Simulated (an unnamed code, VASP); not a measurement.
## MoSe2: VASP beside the unnamed code

Aim: how closely do two programs agree when they are given the same cell, functional and k mesh? The cell is taken from a series of runs on this material, whose earlier steps may have relaxed, scaled, displaced or heated it; both programs get it as it stands.

Calculated with the unnamed code; plane waves, with VASP 6.6.1 beside it; PBEsol.

## Step 1: The structure

The cell holds 3 atoms: 1 Mo and 2 Se. Cell: a = 3.281 Å, b = 3.233 Å, c = 29.927 Å, α = 90.0°, β = 90.0°, γ = 120.5°. Vacuum lies along c.

Structure file:

```xyz
3
Lattice="3.2812 0.0000 0.0000 -1.6406 2.7859 0.0000 0.0000 0.0000 29.9272" Properties=species:S:1:pos:R:3
Mo    0.0000    0.0000   10.0000
Se    0.0000    1.8696   11.7101
Se    1.6406    0.9163    8.2899
```

## Step 2: VASP: zone-centre phonons, PBEsol

Second derivatives magnify differences that forces hide, and they need a tight electronic threshold.

Lines of VASP's logs that name or quote its potential files are left out.

File INCAR:

```
SYSTEM = MoSe2
PREC = Accurate
ENCUT = 500
EDIFF = 1E-08
NELM = 120
ISMEAR = 1
SIGMA = 0.2
LREAL = .FALSE.
ALGO = Normal
GGA = PS
NBANDS = 19
LASPH = .TRUE.
LORBIT = 11
LWAVE = .FALSE.
LCHARG = .FALSE.
ISIF = 2
LDIPOL = .TRUE.
IDIPOL = 3
DIPOL = 0.5 0.5 0.334
LVHAR = .TRUE.
IBRION = 8
GGA_COMPAT = .FALSE.
NELMDL = -8
KPAR = 2
```

File POSCAR:

```
MoSe2
1.0
    3.2812242276      0.0000000000      0.0000000000
   -1.6406121138      2.7859054281      0.0000000000
    0.0000000000      0.0000000000     29.9272000000
Mo Se
1 2
Direct
    0.0000000000      0.0000000000      0.3341441899
    0.3355535775      0.6711071549      0.3912862749
    0.6644464225      0.3288928451      0.2770021049
```

File KPOINTS:

```
Automatic mesh
0
Gamma
15 15 1
0 0 0
```

PAW data sets: Mo_sv and Se (PBE family, release 64).

Started as:

```bash
mpirun -np 2 vasp_std
```

Numbers of over 12 decimals in the logs are rounded to 6 here.

The log of the run:

```text
[banner, memory and clock lines left out]
running    2 mpi-ranks, on    1 nodes
 distrk:  each k-point on    1 cores,    2 groups
 distr:  one band on    1 cores,    1 groups

 POSCAR found type information on POSCAR MoSe
 POSCAR found :  2 types and       3 ions
|                                                                             |
|               ----> ADVICE to this user running VASP <----                  |
|                                                                             |
|     You enforced a specific xc type in the INCAR file but a different       |
|     [... a line on the potential file left out ...]
|     I HOPE YOU KNOW WHAT YOU ARE DOING!                                     |
|                                                                             |

 LDA part: xc-table for (Slater+PW92), standard interpolation
 POSCAR, INCAR and KPOINTS ok, starting setup
 FFT: planning ... GRIDC
 FFT: planning ... GRID_SOFT
 FFT: planning ... GRID
 WAVECAR not read
 entering main loop
       N       E                     dE             d eps       ncg     rms          rms(c)
DAV:   1     0.143541220649E+03    0.14354E+03   -0.12499E+04  3448   0.989E+02
DAV:   2    -0.994631286666E+01   -0.15349E+03   -0.15074E+03  3461   0.207E+02
DAV:   3    -0.218112426227E+02   -0.11865E+02   -0.11767E+02  3373   0.526E+01
DAV:   4    -0.219510346451E+02   -0.13979E+00   -0.13924E+00  3206   0.613E+00
DAV:   5    -0.219529008042E+02   -0.18662E-02   -0.18657E-02  3056   0.715E-01
DAV:   6    -0.219529440172E+02   -0.43213E-04   -0.43212E-04  3249   0.107E-01
DAV:   7    -0.219529452826E+02   -0.12654E-05   -0.12653E-05  3080   0.165E-02
DAV:   8    -0.219529453306E+02   -0.47979E-07   -0.47955E-07  3288   0.299E-03    0.183E+01
DAV:   9    -0.214088816867E+02    0.54406E+00   -0.10862E+01  2453   0.177E+01    0.566E+00
DAV:  10    -0.213069994345E+02    0.10188E+00   -0.98566E+00  2545   0.152E+01    0.585E+00
DAV:  11    -0.208766730978E+02    0.43033E+00   -0.23292E+00  2531   0.766E+00    0.106E+00
DAV:  12    -0.208760463541E+02    0.62674E-03   -0.75905E-02  2787   0.162E+00    0.716E-01
DAV:  13    -0.208730291562E+02    0.30172E-02   -0.14441E-02  2720   0.734E-01    0.150E-01
DAV:  14    -0.208727111082E+02    0.31805E-03   -0.58293E-04  3144   0.145E-01    0.635E-02
[...]
DAV:  23    -0.208733233320E+02   -0.78654E-05   -0.23738E-07  2636   0.124E-03    0.410E-04
DAV:  24    -0.208733261413E+02   -0.28094E-05   -0.50630E-08  2806   0.758E-04    0.142E-04
DAV:  25    -0.208733279864E+02   -0.18451E-05   -0.28548E-08  2561   0.407E-04    0.133E-04
DAV:  26    -0.208733283809E+02   -0.39443E-06   -0.31060E-09  2323   0.163E-04    0.367E-05
DAV:  27    -0.208733284947E+02   -0.11384E-06    0.29363E-10  1953   0.945E-05    0.203E-05
DAV:  28    -0.208733285171E+02   -0.22407E-07    0.77682E-10  1828   0.336E-05    0.117E-05
DAV:  29    -0.208733285273E+02   -0.10140E-07    0.82332E-10  1672   0.221E-05    0.250E-06
DAV:  30    -0.208733285290E+02   -0.17444E-08    0.87741E-10  1612   0.954E-06
   1 F= -.20873329E+02 E0= -.20873493E+02  d E =0.494001E-03
 Linear response reoptimize wavefunctions to high precision
DAV:   1    -0.208733285298E+02   -0.83128E-09    0.88161E-10  1701   0.581E-06
DAV:   2    -0.208733285298E+02    0.29104E-10    0.88740E-10  1543   0.217E-06
 Linear response DOF=           6
 Linear response progress:
  Degree of freedom:   1/  6
       N       E                     dE             d eps       ncg     rms          rms(c)
RMM:   1    -0.774905946078E+00   -0.77491E+00    0.38020E+00  2622   0.207E+01
RMM:   2    -0.572097908716E+00    0.20281E+00   -0.28915E-01  3663   0.371E+00    0.119E-01
RMM:   3    -0.572132503863E+00   -0.34595E-04   -0.54853E-03  4813   0.491E-01    0.615E-02
RMM:   4    -0.571332037651E+00    0.80047E-03   -0.50243E-04  5332   0.142E-01    0.236E-02
RMM:   5    -0.571141175478E+00    0.19086E-03   -0.78850E-05  5461   0.450E-02    0.516E-03
RMM:   6    -0.571178985987E+00   -0.37811E-04   -0.12963E-05  5189   0.149E-02    0.289E-03
RMM:   7    -0.571194012990E+00   -0.15027E-04   -0.19392E-06  5052   0.669E-03    0.119E-03
[...]
RMM:   1    -0.771024242683E+00   -0.77102E+00    0.38564E+00  2601   0.208E+01
RMM:   2    -0.568848298375E+00    0.20218E+00   -0.29171E-01  3657   0.375E+00    0.122E-01
RMM:   3    -0.568729520011E+00    0.11878E-03   -0.55952E-03  4829   0.508E-01    0.617E-02
RMM:   4    -0.567921887683E+00    0.80763E-03   -0.50722E-04  5368   0.148E-01    0.245E-02
RMM:   5    -0.567725421449E+00    0.19647E-03   -0.77574E-05  5569   0.467E-02    0.619E-03
RMM:   6    -0.567753464853E+00   -0.28043E-04   -0.13471E-05  5192   0.162E-02    0.350E-03
RMM:   7    -0.567779438767E+00   -0.25974E-04   -0.33363E-06  4967   0.751E-03    0.123E-03
RMM:   8    -0.567797213004E+00   -0.17774E-04   -0.31379E-06  5088   0.363E-03    0.598E-04
RMM:   9    -0.567803730625E+00   -0.65176E-05   -0.10210E-06  5239   0.170E-03    0.186E-04
RMM:  10    -0.567801061091E+00    0.26695E-05   -0.32392E-07  5131   0.907E-04    0.529E-05
RMM:  11    -0.567801735089E+00   -0.67400E-06   -0.38197E-07  5301   0.467E-04    0.249E-05
RMM:  12    -0.567802239610E+00   -0.50452E-06   -0.27523E-07  5418   0.267E-04    0.111E-05
[...]
RMM:  10    -0.713588210215E+00   -0.48371E-04   -0.34390E-06  4670   0.564E-03    0.134E-03
RMM:  11    -0.713617695990E+00   -0.29486E-04   -0.13056E-06  4494   0.385E-03    0.795E-04
RMM:  12    -0.713627722980E+00   -0.10027E-04   -0.14385E-06  4579   0.286E-03    0.501E-04
RMM:  13    -0.713628463008E+00   -0.74003E-06   -0.49606E-07  4703   0.233E-03    0.312E-04
RMM:  14    -0.713623787308E+00    0.46757E-05    0.43842E-07  4887   0.943E-04    0.181E-04
[...]
RMM:  18    -0.713602162800E+00    0.21891E-05   -0.11600E-07  4881   0.123E-04    0.127E-05
RMM:  19    -0.713602005509E+00    0.15729E-06   -0.60205E-08  4889   0.510E-05    0.675E-06
RMM:  20    -0.713601991713E+00    0.13795E-07   -0.12109E-08  4887   0.349E-05    0.338E-06
RMM:  21    -0.713602393150E+00   -0.40144E-06   -0.15762E-08  4846   0.206E-05    0.202E-06
RMM:  22    -0.713602761950E+00   -0.36880E-06    0.55184E-09  4729   0.143E-05    0.196E-06
RMM:  23    -0.713602924377E+00   -0.16243E-06    0.47593E-09  4471   0.931E-06    0.976E-07
RMM:  24    -0.713603022553E+00   -0.98176E-07   -0.10749E-08  4309   0.730E-06    0.511E-07
RMM:  25    -0.713603033927E+00   -0.11374E-07    0.41339E-09  4043   0.566E-06    0.995E-08
 first order change of Fermi-energy   0.35028E+00
 force on displaced ion       1 direction 3 :  -0.000  -0.269 -50.743
 Linear response progress:
  Degree of freedom:   4/  6
       N       E                     dE             d eps       ncg     rms          rms(c)
RMM:   1    -0.753516835981E-01   -0.75352E-01   -0.19853E-02 10520   0.130E+00
RMM:   2    -0.690138303726E-01    0.63379E-02   -0.70879E-03  7164   0.394E-01    0.822E-02
RMM:   3    -0.691898843626E-01   -0.17605E-03   -0.48338E-04  7350   0.767E-02    0.486E-02
RMM:   4    -0.693636245373E-01   -0.17374E-03   -0.73409E-05  7378   0.428E-02    0.607E-03
RMM:   5    -0.693361832613E-01    0.27441E-04   -0.29687E-06  7632   0.996E-03    0.234E-03
RMM:   6    -0.693305791319E-01    0.56041E-05   -0.39553E-07  7969   0.342E-03    0.116E-03
RMM:   7    -0.693306250930E-01   -0.45961E-07    0.20194E-07  7247   0.112E-03    0.659E-04
RMM:   8    -0.693319420489E-01   -0.13170E-05   -0.52624E-08  7440   0.583E-04    0.105E-04
RMM:   9    -0.693318562449E-01    0.85804E-07    0.90869E-09  8478   0.150E-04    0.439E-05
RMM:  10    -0.693318680121E-01   -0.11767E-07    0.19464E-09  7752   0.386E-05    0.203E-05
RMM:  11    -0.693319072397E-01   -0.39228E-07    0.40775E-10  7852   0.273E-05    0.325E-06
RMM:  12    -0.693319090981E-01   -0.18585E-08    0.41051E-09  8045   0.794E-06    0.200E-06
 first order change of Fermi-energy  -0.54138E-03
 force on displaced ion       2 direction 1 :  -5.427   0.008  -0.003
 Linear response progress:
  Degree of freedom:   5/  6
       N       E                     dE             d eps       ncg     rms          rms(c)
RMM:   1    -0.746119889097E-01   -0.74612E-01   -0.21452E-02  5917   0.129E+00
RMM:   2    -0.682925506558E-01    0.63194E-02   -0.71838E-03  4038   0.393E-01    0.807E-02
RMM:   3    -0.684621839402E-01   -0.16963E-03   -0.53608E-04  4146   0.763E-02    0.481E-02
RMM:   4    -0.686325996963E-01   -0.17042E-03   -0.73602E-05  4196   0.421E-02    0.840E-03
RMM:   5    -0.686191879938E-01    0.13412E-04   -0.40655E-06  4074   0.122E-02    0.497E-03
RMM:   6    -0.686022653474E-01    0.16923E-04   -0.22806E-06  4062   0.619E-03    0.134E-03
RMM:   7    -0.686004422421E-01    0.18231E-05   -0.35764E-07  4636   0.203E-03    0.607E-04
RMM:   8    -0.686023175169E-01   -0.18753E-05    0.53700E-08  4184   0.687E-04    0.155E-04
RMM:   9    -0.686020313526E-01    0.28616E-06   -0.15598E-08  4343   0.202E-04    0.493E-05
RMM:  10    -0.686018816517E-01    0.14970E-06   -0.15294E-08  4581   0.704E-05    0.228E-05
RMM:  11    -0.686019624961E-01   -0.80844E-07    0.49061E-09  4208   0.331E-05    0.576E-06
RMM:  12    -0.686019841486E-01   -0.21653E-07    0.12446E-09  4376   0.129E-05    0.205E-06
RMM:  13    -0.686019758456E-01    0.83030E-08    0.34544E-09  4119   0.746E-06    0.884E-07
 first order change of Fermi-energy  -0.36424E-01
 force on displaced ion       2 direction 2 :   0.000  -5.698  -0.133
 Linear response progress:
  Degree of freedom:   6/  6
       N       E                     dE             d eps       ncg     rms          rms(c)
RMM:   1    -0.178325729561E+00   -0.17833E+00   -0.15373E-01  6323   0.199E+00
RMM:   2    -0.129058427116E+00    0.49267E-01   -0.20204E-02  4143   0.724E-01    0.330E-01
RMM:   3    -0.124844874468E+00    0.42136E-02   -0.24159E-02  4219   0.484E-01    0.282E-01
RMM:   4    -0.121616223282E+00    0.32287E-02   -0.20932E-03  3695   0.184E-01    0.131E-01
RMM:   5    -0.121709762618E+00   -0.93539E-04   -0.51762E-04  3845   0.100E-01    0.532E-02
RMM:   6    -0.121788093763E+00   -0.78331E-04   -0.70192E-05  3864   0.469E-02    0.144E-02
RMM:   7    -0.121899627680E+00   -0.11153E-03   -0.13195E-05  4105   0.164E-02    0.683E-03
RMM:   8    -0.121991052483E+00   -0.91425E-04   -0.41149E-06  4234   0.876E-03    0.213E-03
RMM:   9    -0.122027829259E+00   -0.36777E-04   -0.10284E-06  3944   0.355E-03    0.143E-03
RMM:  10    -0.122093880270E+00   -0.66051E-04   -0.17906E-06  3997   0.411E-03    0.907E-04
RMM:  11    -0.122112252319E+00   -0.18372E-04   -0.63941E-07  4142   0.228E-03    0.446E-04
RMM:  12    -0.122120296727E+00   -0.80444E-05   -0.10781E-07  4190   0.119E-03    0.244E-04
RMM:  13    -0.122122085178E+00   -0.17885E-05   -0.52500E-07  4451   0.129E-03    0.126E-04
RMM:  14    -0.122121135728E+00    0.94945E-06    0.15416E-07  4339   0.464E-04    0.665E-05
[...]
RMM:  18    -0.122116495284E+00    0.37940E-06    0.18472E-07  4348   0.418E-05    0.420E-06
RMM:  19    -0.122116309007E+00    0.18628E-06    0.25383E-07  4287   0.292E-05    0.274E-06
RMM:  20    -0.122116336663E+00   -0.27656E-07    0.24234E-07  4039   0.132E-05    0.115E-06
RMM:  21    -0.122116415333E+00   -0.78670E-07    0.24991E-07  3962   0.849E-06    0.116E-06
RMM:  22    -0.122116506635E+00   -0.91302E-07    0.24355E-07  3664   0.592E-06    0.789E-07
RMM:  23    -0.122116586137E+00   -0.79502E-07    0.24787E-07  3681   0.518E-06    0.539E-07
RMM:  24    -0.122116631414E+00   -0.45277E-07    0.25149E-07  3455   0.430E-06    0.212E-07
RMM:  25    -0.122116634793E+00   -0.33786E-08    0.25170E-07  2874   0.366E-06    0.884E-08
 first order change of Fermi-energy  -0.37493E+00
 force on displaced ion       2 direction 3 :   0.000  -0.130  -5.565
 Linear response finished
```

From OUTCAR (step 2):

```text
ion  position               nearest neighbor table
   1  0.000  0.000  0.334-   2 2.53   3 2.53   2 2.54   3 2.54   2 2.54   3 2.54
   2  0.336  0.671  0.391-   1 2.53   1 2.54   1 2.54
   3  0.664  0.329  0.277-   1 2.53   1 2.54   1 2.54

  LATTYP: Found a base centered orthorhombic cell.
 ALAT       =     3.2812242276
 B/A-ratio  =     1.6980890271
 C/A-ratio  =     9.1207421146

 Subroutine GETGRP returns: Found  4 space group operations
 (whereof  2 operations were pure point group operations)

The static configuration has the point symmetry C_1h.
 The point group associated with its full space group is C_2h.

 Found     64 irreducible k-points:

   k-points           NKPTS =     64   k-points in BZ     NKDIM =     64   number of bands    NBANDS=     19

   dimension x,y,z NGX =    24 NGY =   24 NGZ =  224
   dimension x,y,z NGXF=    48 NGYF=   48 NGZF=  448

   ENCUT  =  500.0 eV  36.75 Ry    6.06 a.u.   5.98  5.89 54.56*2*pi/ulx,y,z

   NELECT =      26.0000    total number of electrons

 k-points in reciprocal lattice and weights: Automatic mesh
   0.00000000  0.00000000  0.00000000       0.004
   0.06666667 -0.00000000  0.00000000       0.018
   0.13333333  0.00000000  0.00000000       0.018
   0.20000000 -0.00000000  0.00000000       0.018
   0.26666667  0.00000000  0.00000000       0.018
   0.33333333 -0.00000000  0.00000000       0.018
   0.40000000 -0.00000000  0.00000000       0.018
   0.46666667 -0.00000000  0.00000000       0.018
   0.00000000  0.06666667  0.00000000       0.009
[...]
0.00000000  0.46666667  0.00000000       0.009
   0.06666667  0.46666667  0.00000000       0.009

 dipolmoment           0.000000      0.000000      0.000000 electrons x Angstroem

 average (electrostatic) potential at core
       1 -84.1739       2 -60.8229       3 -60.8229

  Total       -1.0926385      0.1229867      0.1399366      0.0000000     -0.0006041      0.0000000
  in kB       -6.3990976      0.7202781      0.8195466      0.0000000     -0.0035381      0.0000000
  external PRESSURE =      -1.6197576 kB  Pullay stress =       0.0000000 kB

  energy-cutoff  :      500.00
  volume of cell :      273.57
      direct lattice vectors                 reciprocal lattice vectors
     3.281224228  0.000000000  0.000000000     0.304764299  0.179474865  0.000000000
    -1.640612114  2.785905428  0.000000000     0.000000000  0.358949730  0.000000000
     0.000000000  0.000000000 29.927200000     0.000000000  0.000000000  0.033414419

 POSITION                                       TOTAL-FORCE (eV/Angst)
 -----------------------------------------------------------------------------------
      0.00000      0.00000     10.00000         0.000000      0.000000      0.000000
      0.00000      1.86964     11.71010         0.000000     -0.000110      0.043319
      1.64061      0.91626      8.28990        -0.000000      0.000110     -0.043319
 -----------------------------------------------------------------------------------
    total drift:                               -0.000000      0.000001      0.000014

 Eigenvectors and eigenvalues of the dynamical matrix
 ----------------------------------------------------

   1 f  =   11.904817 THz    74.800168 2PiTHz  397.101935 cm-1    49.234343 meV
             X         Y         Z           dx          dy          dz
      0.000000  0.000000 10.000000     0.000000    0.007639    0.961433
      0.000000  1.869641 11.710103     0.000000   -0.004157   -0.194362
      1.640612  0.916264  8.289897    -0.000000   -0.004157   -0.194362

   2 f  =    6.715171 THz    42.192667 2PiTHz  223.994009 cm-1    27.771705 meV
             X         Y         Z           dx          dy          dz
      0.000000  0.000000 10.000000    -0.000000   -0.000000   -0.000000
      0.000000  1.869641 11.710103     0.000000    0.012252    0.707001
      1.640612  0.916264  8.289897     0.000000   -0.012252   -0.707001

   3 f  =    5.964504 THz    37.476083 2PiTHz  198.954432 cm-1    24.667195 meV
             X         Y         Z           dx          dy          dz
      0.000000  0.000000 10.000000     0.000000    0.788839   -0.011199
      0.000000  1.869641 11.710103    -0.000000   -0.434506   -0.002902
      1.640612  0.916264  8.289897    -0.000000   -0.434506   -0.002902

   4 f  =    5.674692 THz    35.655143 2PiTHz  189.287361 cm-1    23.468631 meV
             X         Y         Z           dx          dy          dz
      0.000000  0.000000 10.000000    -0.789021    0.000000   -0.000000
      0.000000  1.869641 11.710103     0.434423   -0.000000   -0.000000
      1.640612  0.916264  8.289897     0.434423   -0.000000    0.000000

   5 f  =    4.672075 THz    29.355510 2PiTHz  155.843634 cm-1    19.322139 meV
             X         Y         Z           dx          dy          dz
      0.000000  0.000000 10.000000    -0.000000   -0.000000    0.000000
      0.000000  1.869641 11.710103     0.000000   -0.707001    0.012252
      1.640612  0.916264  8.289897    -0.000000    0.707001   -0.012252

   6 f  =    4.630216 THz    29.092506 2PiTHz  154.447384 cm-1    19.149026 meV
             X         Y         Z           dx          dy          dz
      0.000000  0.000000 10.000000    -0.000000    0.000000   -0.000000
      0.000000  1.869641 11.710103    -0.707107   -0.000000   -0.000000
      1.640612  0.916264  8.289897     0.707107    0.000000    0.000000

   7 f/i=    0.001737 THz     0.010912 2PiTHz    0.057930 cm-1     0.007182 meV
             X         Y         Z           dx          dy          dz
      0.000000  0.000000 10.000000    -0.000000   -0.614526    0.000092
      0.000000  1.869641 11.710103    -0.000000   -0.557834    0.000084
      1.640612  0.916264  8.289897    -0.000000   -0.557834    0.000084

   8 f/i=    0.002800 THz     0.017590 2PiTHz    0.093385 cm-1     0.011578 meV
             X         Y         Z           dx          dy          dz
      0.000000  0.000000 10.000000     0.614367   -0.000000    0.000000
      0.000000  1.869641 11.710103     0.557922   -0.000000    0.000000
      1.640612  0.916264  8.289897     0.557922   -0.000000    0.000000

   9 f/i=    4.805297 THz    30.192573 2PiTHz  160.287464 cm-1    19.873104 meV
             X         Y         Z           dx          dy          dz
      0.000000  0.000000 10.000000     0.000000   -0.005627   -0.274810
      0.000000  1.869641 11.710103     0.000000    0.002975   -0.679864
      1.640612  0.916264  8.289897     0.000000    0.002975   -0.679864

 ELASTIC MODULI CONTR FROM IONIC RELAXATION (kBar)
 Direction    XX          YY          ZZ          XY          YZ          ZX
 --------------------------------------------------------------------------------
 XX        -149.6096    -84.5349   -251.5370      0.0000     83.5210     -0.0000
 YY         -84.5349   -145.7443   -246.0661      0.0000    -90.1656     -0.0000
 ZZ        -251.5370   -246.0661   -533.1670      0.0000     -5.2898     -0.0000
 XY           0.0000      0.0000      0.0000    -31.9955     -0.0000     82.4339
 YZ          83.5210    -90.1656     -5.2898     -0.0000   -239.1906      0.0000
 ZX          -0.0000     -0.0000     -0.0000     82.4339      0.0000   -212.3842
 --------------------------------------------------------------------------------

 vacuum level on the upper side and lower side of the slab         2.516         2.516
```

This run has no spin polarisation, so a moment on Mo, if there is one, isn't seen. Energies printed during the response cycles are not total energies of the cell. The PAW data sets were made with PBE, which is usual practice but a small mismatch for other functionals.

## Rerun: the dipole correction in a response run

The input of VASP's phonon run in step 2 combines linear response (IBRION = 8) with the dipole correction (LDIPOL). VASP doesn't warn of that, but in this version the combination can spoil the modes that move atoms along the normal. The modes show it: a free slab can be moved in any direction at no cost, so three of them must be zero, yet only two lie within 10 cm⁻¹ of zero.

The rerun leaves the dipole correction out. Changes to INCAR:

```diff
-LDIPOL = .TRUE.
-IDIPOL = 3
-DIPOL = 0.5 0.5 0.334
-LVHAR = .TRUE.
-KPAR = 2
+KPAR = 8
```

KPAR shares the k points among the ranks. The runs side by side:

| run | LDIPOL |
| --- | --- |
| first run | on |
| rerun | off |
| finite displacements | on |

The modes in cm⁻¹, with imaginary ones negative and each column sorted, so that a row need not be the same vibration throughout:

| no. | first run | rerun | finite displacements |
| --- | --- | --- | --- |
| 1 | -160.3 | -0.1 | -0.1 |
| 2 | -0.1 | -0.1 | 0.0 |
| 3 | -0.1 | -0.1 | 0.0 |
| 4 | 154.4 | 154.4 | 154.4 |
| 5 | 155.8 | 155.8 | 155.8 |
| 6 | 189.3 | 189.3 | 189.4 |
| 7 | 199.0 | 198.9 | 198.9 |
| 8 | 224.0 | 223.8 | 223.8 |
| 9 | 397.1 | 299.8 | 299.7 |

Finite displacements (IBRION = 6) are an independent check, and do work with the dipole correction. Row by row, the rerun and that check differ by at most 0.1 cm⁻¹. The first run was on 2 MPI ranks of Intel Xeon Platinum 8488C (Sapphire Rapids), shared host. The new runs used another build of VASP 6.6.1, on 8 MPI ranks of AMD EPYC (Zen 4) in a virtual machine, shared host.

Row by row, the first run and the rerun differ most at no. 1 (-160.3 against -0.1 cm⁻¹) and no. 9 (397.1 against 299.8 cm⁻¹). The new values replace the first ones. The other numbers above are still those of the first settings.

[end of part 1 of 2]

[Lines on the potential files, build, host, timing and source positions are cut from VASP's logs without a mark.]

[Logs are printed without paths, hosts, clocks, repeated set-up lines and the standing remarks that a program may print on its own settings, such as how far it seeks lower states.]

[Hosts, paths, dates, database ids (printed as entryN), source tags and the programs' standing remarks are cut or masked in the printed files.]

[VASP runs that did not converge can be left out without a line of their own.]
